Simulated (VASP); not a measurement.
# SiC (R-3m) in VASP: settings compared, part 2 of 2

VASP 6.6.1. The steps go on from the part before.

### 4 G0W0 quasiparticle levels, r2SCAN

POSCAR

```
SiC
1.0
    1.5415877827      0.8900361213      5.3212273245
   -1.5415877827      0.8900361213      5.3212273245
    0.0000000000     -1.7800722426      5.3212273245
C Si
2 2
Direct
    0.4491910690      0.4491910690      0.4491910690
    0.5508089310      0.5508089310      0.5508089310
    0.9254740595      0.9254740595      0.9254740595
    0.0745259405      0.0745259405      0.0745259405
```

INCAR.step1

```
ALGO = Normal
EDIFF = 1E-8
ENCUT = 500
ISMEAR = 0
LASPH = T
LCHARG = F
LMIXTAU = T
LREAL = F
LWAVE = T
METAGGA = R2SCAN
NELM = 60
PREC = Accurate
SIGMA = 0.01
```

INCAR.step2

```
ALGO = Exact
EDIFF = 1E-8
ENCUT = 500
ISMEAR = 0
ISTART = 1
LASPH = T
LCHARG = F
LMIXTAU = T
LOPTICS = T
LREAL = F
LWAVE = T
METAGGA = R2SCAN
NBANDS = 66
NELM = 1
PREC = Accurate
SIGMA = 0.01
```

INCAR.step3

```
ALGO = EVGW0
EDIFF = 1E-8
ENCUT = 500
ENCUTGW = 60.0
ISMEAR = 0
ISTART = 1
LASPH = T
LCHARG = F
LMIXTAU = T
LREAL = F
LWAVE = F
METAGGA = R2SCAN
NBANDS = 66
NBANDSGW = 16
NELMGW = 1
NOMEGA = 48
PREC = Accurate
PRECFOCK = Fast
SIGMA = 0.01
```

KPOINTS

```
k-points
0
Gamma
  4 4 4
```

Potentials or basis: VASP PAW PBE potentials, release 64 (C_GW, Si_GW).

Run with:

```
$ cat potpaw_PBE.64/C_GW/POTCAR potpaw_PBE.64/Si_GW/POTCAR > POTCAR
$ cp INCAR.step1 INCAR
$ mpirun -np 1 vasp_std > vasp.out
$ cp INCAR.step2 INCAR
$ mpirun -np 1 vasp_std > vasp.out
$ cp INCAR.step3 INCAR
$ mpirun -np 1 vasp_std > vasp.out
```

OUTCAR:

```text
EDIFF = 1E-8
   ENCUT = 500
   ENCUTGW = 60.0
   ISMEAR = 0
   ISTART = 1
   LASPH = T
   LREAL = F
   METAGGA = R2SCAN
   NELMGW = 1
   PREC = Accurate
   PRECFOCK = Fast

 ion  position               nearest neighbor table
   1  0.449  0.449  0.449-   2 1.62   4 1.90   4 1.90   4 1.90
   2  0.551  0.551  0.551-   1 1.62   3 1.90   3 1.90   3 1.90
   3  0.925  0.925  0.925-   2 1.90   2 1.90   2 1.90   4 2.38
   4  0.075  0.075  0.075-   1 1.90   1 1.90   1 1.90   3 2.38

  LATTYP: Found a trigonal (rhomboedric) cell.
 ALAT       =     5.6110709698
 COS(alpha) =     0.8490354448

  Lattice vectors:

 A1 = (   1.5415877827,   0.8900361213,   5.3212273245)
 A2 = (  -1.5415877827,   0.8900361213,   5.3212273245)
 A3 = (   0.0000000000,  -1.7800722426,   5.3212273245)

Analysis of symmetry for initial positions (statically):
=====================================================================
 Subroutine PRICEL returns:
 Original cell was already a primitive cell.

 Routine SETGRP: Setting up the symmetry group for a
 trigonal (rhombohedral) supercell.

 Subroutine GETGRP returns: Found 12 space group operations
 (whereof 12 operations were pure point group operations)
 out of a pool of 12 trial point group operations.

The static configuration has the point symmetry D_3d.

Analysis of symmetry for dynamics (positions and initial velocities):
=====================================================================
 Subroutine PRICEL returns:
 Original cell was already a primitive cell.

 Routine SETGRP: Setting up the symmetry group for a
 trigonal (rhombohedral) supercell.
[... 92 lines left out ...]
   LNONCOLLINEAR =      F non collinear calculations
   LSORBIT =      F    spin-orbit coupling
   LASPH  =      T    aspherical Exc in radial PAW
   ENCUT  =  500.0 eV  36.75 Ry    6.06 a.u.  10.23 10.23 10.23*2*pi/ulx,y,z
   NELM   =     60;   NELMIN=  2; NELMDL=  0     # of ELM steps
   EDIFF  = 0.1E-07   stopping-criterion for ELM
   LREAL  =      F    real-space projection
   EDIFFG = 0.1E-06   stopping-criterion for IOM
   NSW    =      0    number of steps for IOM
   IBRION =     -1    ionic relax: 0-MD 1-quasi-New 2-CG
   NFREE  =      0    steps in history (QN), initial steepest desc. (CG)
   ISIF   =      0    stress and relaxation
   ISYM   =      3    0-nonsym 1-usesym 2-fastsym
   POTIM  = 0.5000    time-step for ionic-motion
   TEBEG  =    0.0;   TEEND  =   0.0 temperature during run
   PSTRESS=    0.0 pullay stress
   NELECT =      16.0000    total number of electrons
   NUPDOWN=      -1.0000    fix difference up-down
   EMIN   =  10.00;   EMAX   =-10.00  energy-range for DOS
   EFERMI =   0.00;   METHOD = LEGACY
   ISMEAR =     0;   SIGMA  =   0.01  broadening in eV -4-tet -1-fermi 0-gaus
   EFERMI_NEDOS =   21; number of points for ismear=-14 and -15
   IALGO  =     38    algorithm
   IMIX   =      4    mixing-type and parameters
     AMIX     =   0.40;   BMIX     =  1.00
     AMIX_MAG =   1.60;   BMIX_MAG =  1.00
  volume/ion in A,a.u.               =      10.95        73.91
  Fermi-wavevector in a.u.,A,eV,Ry     =   1.170223  2.211400 18.632105  1.369421
  Thomas-Fermi vector in A             =   2.306684
   LORBIT       =      0    0 simple, 1 ext, 2 COOP (PROOUT), +10 PAW based schemes
   METAGGA = R2SCAN    functional components
   LHFCALC =     T    Hartree Fock is set to
   PRECFOCK=fast      Normal, Fast or Accurate (Low or Medium for compatibility)
   ENCUT4O =  -1.0   cutoff for four orbital integrals eV
   NKREDX  =     1    reduce k-point grid by
   NKREDY  =     1    reduce k-point grid by
   NKREDZ  =     1    reduce k-point grid by
   AEXX    =    1.0000 exact exchange contribution
   HFSCREEN=    0.0000 screening length (either q_TF or 0.3 A-1)
   HFSCREENC=   0.0000 screening length for correlation (either q_TF or 0.3 A-1)
   ENCUTFOCK=  -1.0 apply spherical cutoff to Coloumb kernel
   IVDW    =     0    specifies the selected vdW correction
   LEPSILON=     F    determine dielectric tensor
   LRPA    =     F    only Hartree local field effects (RPA)
   LRPAFORCE           =     F    calculate RPA forces
   ENCUTGW             =  60.0    cutoff for response function in eV
   ENCUTGWSOFT         =  48.0    soft cutoff for Coulomb kernel in GW response function in eV
   ENCUTLF             =  -1.0    cutoff for local field effects
   NELMGW              =     1    number of iterations in solving QP/BSE equation
   NELMHF              =     1    number of iterations in the inner HF iteration
   NKREDLFX            =     1    NKREDLFY  =   1   NKREDLFZ  =   1
 non-spin polarized calculation
 Gauss-broadening in eV      SIGMA  =   0.01
  energy-cutoff  :      500.00
  volume of cell :       43.81
 maximum number of plane-waves:      1126
 NGX is ok and might be reduce to    42
  NGX = 24; NGY = 24; NGZ = 24
   NGX = 21   NGY = 21   NGZ = 21
 maximum number of plane-waves:        52
 NGX is ok and might be reduce to    18

 QP shifts <psi_nk| G(iteration)W_0 |psi_nk>: iteration 1
 for sc-GW calculations column KS-energies equals QP-energies in previous step
 and V_xc(KS)=  KS-energies - (<T + V_ion + V_H > + <T+V_H+V_ion>^1  + <V_x>^1)

 k-point   1 :       0.0000    0.0000    0.0000
  band No.  KS-energies  QP-energies   sigma(KS)   V_xc(KS)     V^pw_x(r,r')   Z            occupation Imag(sigma)

      1      -9.2494      -9.2495     -14.1907     -14.1906     -22.2475       0.7199       2.0000       1.3795
      2      -5.2050      -5.2064     -14.1858     -14.1839     -21.0672       0.7347       2.0000       0.9161
      3      -1.8113      -2.0250     -12.5871     -12.3004     -17.5714       0.7453       2.0000       0.5391
      4       5.3706       5.4922     -14.7332     -14.8895     -18.0656       0.7778       2.0000       0.1328
      5       5.3706       5.4922     -14.7332     -14.8895     -18.0656       0.7778       2.0000       0.1328
      6       7.1307       7.2008     -13.8180     -13.9061     -15.9711       0.7946       2.0000       0.0893
[... 235 lines left out ...]
      2      -6.5250      -6.6316     -13.4333     -13.2867     -20.5015       0.7274       2.0000       1.1294
      3       1.5365       1.5198     -13.8842     -13.8621     -17.7788       0.7584       2.0000       0.2200
      4       2.9847       2.7372     -12.6711     -12.3438     -16.0845       0.7562       2.0000       0.1995
      5       5.3741       5.4986     -14.7295     -14.8894     -18.0486       0.7782       2.0000       0.1331
      6       5.3741       5.4986     -14.7295     -14.8894     -18.0486       0.7782       2.0000       0.1331
[... 8 lines left out ...]
     15      16.5387      17.1074     -10.1320     -10.8567      -5.1588       0.7848       0.0000      -0.1653
     16      19.4819      19.8845     -10.7936     -11.3064      -5.1630       0.7852       0.0000      -0.3489
```

OUTCAR.step2:

```text
EDIFF = 1E-8
   ENCUT = 500
   ISMEAR = 0
   ISTART = 1
[... 850 lines left out ...]
  --------------------------------------------------------------------------------------------------------------
     0.00000     9.71249     9.71249     8.33420    -0.00000     0.00000     0.00000
     0.96460    10.14740    10.14740     8.52068    -0.00000     0.00000     0.00000
     1.92919    13.84835    13.84835     9.36805    -0.00000     0.00000     0.00000
     2.89379     9.59783     9.59783    10.03598    -0.00000     0.00000    -0.00000
     3.85839    13.93160    13.93160    12.82474    -0.00000     0.00000     0.00000
     4.82298    13.17676    13.17676    24.67740    -0.00000     0.00000     0.00000
[... 92 lines left out ...]
    94.53048     0.93672     0.93672     0.94215     0.00000    -0.00000    -0.00000
    95.49508     0.93808     0.93808     0.94340     0.00000    -0.00000    -0.00000
```

Wall time 5.7 min (1 thread of Intel Xeon Platinum 8559C (Emerald Rapids), shared host); peak memory 0.54 GiB.

What came out:

* Band gap on the k mesh, mean-field level: 0.67 eV, indirect (least direct gap 2.11 eV)
* Quasiparticle gap: 0.87 eV
* Least direct quasiparticle gap: 2.54 eV

Mean-field levels at points of the mesh, in eV from the valence-band top:
| k point | band 4 | band 5 | band 6 | band 7 | band 8 | band 9 | band 10 | band 11 | band 12 |
| --- | --- | --- | --- | --- | --- | --- | --- | --- | --- |
| (0.00, 0.00, 0.00) | -2.73 | -2.73 | -0.97 | 0.00 | 0.00 | 4.00 | 4.01 | 6.42 | 6.42 |
| (0.50, 0.00, 0.00) | -7.11 | -5.77 | -4.37 | -4.13 | -2.07 | 2.41 | 4.25 | 4.60 | 7.29 |
| (0.50, 0.50, 0.00) | -8.72 | -5.03 | -4.58 | -1.55 | -1.43 | 0.67 | 2.34 | 4.70 | 6.19 |
| (0.50, 0.50, 0.50) | -5.12 | -2.73 | -2.73 | -0.07 | -0.07 | 4.01 | 6.07 | 6.11 | 6.11 |

Caveat: the k points lie up to 0.60 Å⁻¹ apart; screening cutoff and mesh are small and nothing is extrapolated, so the quasiparticle values aren't converged. A k mesh can miss the band edges.

Refining the calculation:

The output of the VASP run above holds a warning:

```
Automatic setting of frequency mesh for GW failed. Frequency mesh
properly not suitable for determining QP energies. Consider
increasing number of kpoints.
```

The frequency grid, with NOMEGA = 48 and OMEGAMAX left to VASP, is too coarse for a Kohn–Sham gap of 0.67 eV. The warning speaks of k-points, but it appears when OMEGAMAX/NOMEGA is more than about half the Kohn–Sham gap, and a denser frequency grid ends it on the same k mesh.

So the calculation was run again with these lines in the INCAR, all else as before:

```
NOMEGA = 96
OMEGAMAX = 30
```

The warning no longer appears. A third run, with NOMEGA = 192, tests whether that is enough.

|  | first run | second run | third run |
| --- | --- | --- | --- |
| quasiparticle gap (eV) | 0.87 | 0.88 | 0.86 |
| least direct quasiparticle gap (eV) | 2.54 | 2.54 | 2.53 |

Here the coarse grid did little harm: the three values of the gap lie within 0.02 eV, and those of the direct gap within 0.01 eV. That could only be known by checking. The k mesh, the bands and the response cutoff are unchanged, so this says nothing about their convergence.

All runs used VASP 6.6.1, the later ones in a build with local bug fixes that don't change this comparison. The second took 5.3 min on one core of an Intel Xeon 6975P-C, on a shared host.
